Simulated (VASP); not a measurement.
A run of VASP 6.6.1 is set up as follows.

File INCAR:

```
SYSTEM = Mg7CoO8
ALGO = Normal
EDIFF = 1E-6
ENCUT = 520
GGA_COMPAT = .False.
ISIF = 2
ISMEAR = 0
LASPH = .True.
LCHARG = .False.
LDAU = .True.
LDAUJ = 0 0 0
LDAUL = -1 2 -1
LDAUPRINT = 1
LDAUTYPE = 2
LDAUU = 0 3.2 0
LMAXMIX = 4
LREAL = Auto
LWAVE = .False.
NBANDS = 82
NELM = 200
PREC = Accurate
SIGMA = 0.01
```

File KPOINTS:

```
k-points
0
Gamma
  2 2 2
  0 0 0
```

Contents of POSCAR:

```
Mg7CoO8
1.0
    0.0000000000      4.3481000000      4.3481000000
    4.3481000000      0.0000000000      4.3481000000
    4.3481000000      4.3481000000      0.0000000000
Mg Co O
7 1 8
Direct
    0.9878010300      0.0057530400      0.9997875400
    0.0118038800      0.9804527600      0.5056642300
    0.9940867800      0.4995929100      0.5018981300
    0.4854816700      0.0118115900      0.0032462600
    0.5000057000      0.0016869000      0.4901239900
    0.4926855500      0.5014766500      0.9922720000
    0.5042112800      0.4837419100      0.5051861700
    0.9925552600      0.4956245300      0.0071453000
    0.2465326700      0.2464134700      0.2544617500
    0.2505876800      0.2420425700      0.7473136800
    0.2398825400      0.7674873200      0.2447471300
    0.2519085200      0.7454308000      0.7508721200
    0.7450322800      0.2540688200      0.2419650800
    0.7568658400      0.2451120500      0.7499844900
    0.7513899700      0.7565027500      0.2479999100
    0.7497856600      0.7444421100      0.7378618100
```

Potentials or basis: VASP PAW LDA potentials, release 64 (Mg_sv, Co_sv, O).

The run is started by

```bash
$ cat potpaw_LDA.64/Mg_sv/POTCAR potpaw_LDA.64/Co_sv/POTCAR potpaw_LDA.64/O/POTCAR > POTCAR
$ mpirun -np 1 vasp_std > vasp.out
```

Question: What does it give for the largest force?

Answer: 0.708 eV/Å.

Question: Estimate the band gap on the k mesh.

Answer: Zero (an odd number of electrons rules out a gap without spin polarisation).

Forces on the atoms (eV/Å):
```
Mg  -0.170  0.429  0.213
Mg   0.221 -0.363 -0.126
Mg  -0.071  0.010  0.189
Mg  -0.582  0.125 -0.300
Mg   0.177  0.372 -0.138
Mg   0.396  0.199  0.340
Mg   0.053 -0.379  0.288
Co  -0.123 -0.277  0.149
O    0.044 -0.392  0.190
O    0.420 -0.053  0.351
O   -0.455  0.455 -0.250
O   -0.186 -0.097 -0.676
O    0.330  0.089  0.512
O   -0.011 -0.511 -0.379
O   -0.476 -0.157 -0.456
O    0.433  0.550  0.094
```

Caveat: the k points lie up to 0.63 Å⁻¹ apart, too coarse for converged energies and pressures of a metal; an odd number of electrons without spin polarisation forces a metal; a magnetic or distorted state may lie lower; the run has no spin polarisation, though such a crystal can be magnetic; U without spin polarisation on a metal has little footing. Spin polarisation is off, so any magnetic state and its effect on volume and gap are missing.

Follow-up:

A setting needs another look in the VASP run above. ENCUT = 520 eV leaves little margin over the default cutoff (ENMAX) of the Mg_sv potential. An incomplete basis shows most in the stress, where it acts as a false pressure (Pulay stress), and so also in a relaxed cell. The usual choice for stresses is about 1.3 times the largest ENMAX.

So the calculation was run again with this line in the INCAR, all else as before:

```
ENCUT = 650
```

|  | first run | second run |
| --- | --- | --- |
| pressure (GPa) | -20.84 | -19.82 |
| largest force on an atom (eV/Å) | 0.708 | 0.706 |

With the change the pressure rises by 1.02 GPa. As far as this setting goes, the second run's values are the better ones. The other settings and the input cell are as before, and weren't tested.

Both runs used VASP 6.6.1, the later one in a build with local bug fixes that don't change this comparison. The second took 6.2 min on one core of an Intel Xeon Platinum 8375C, on a shared host.
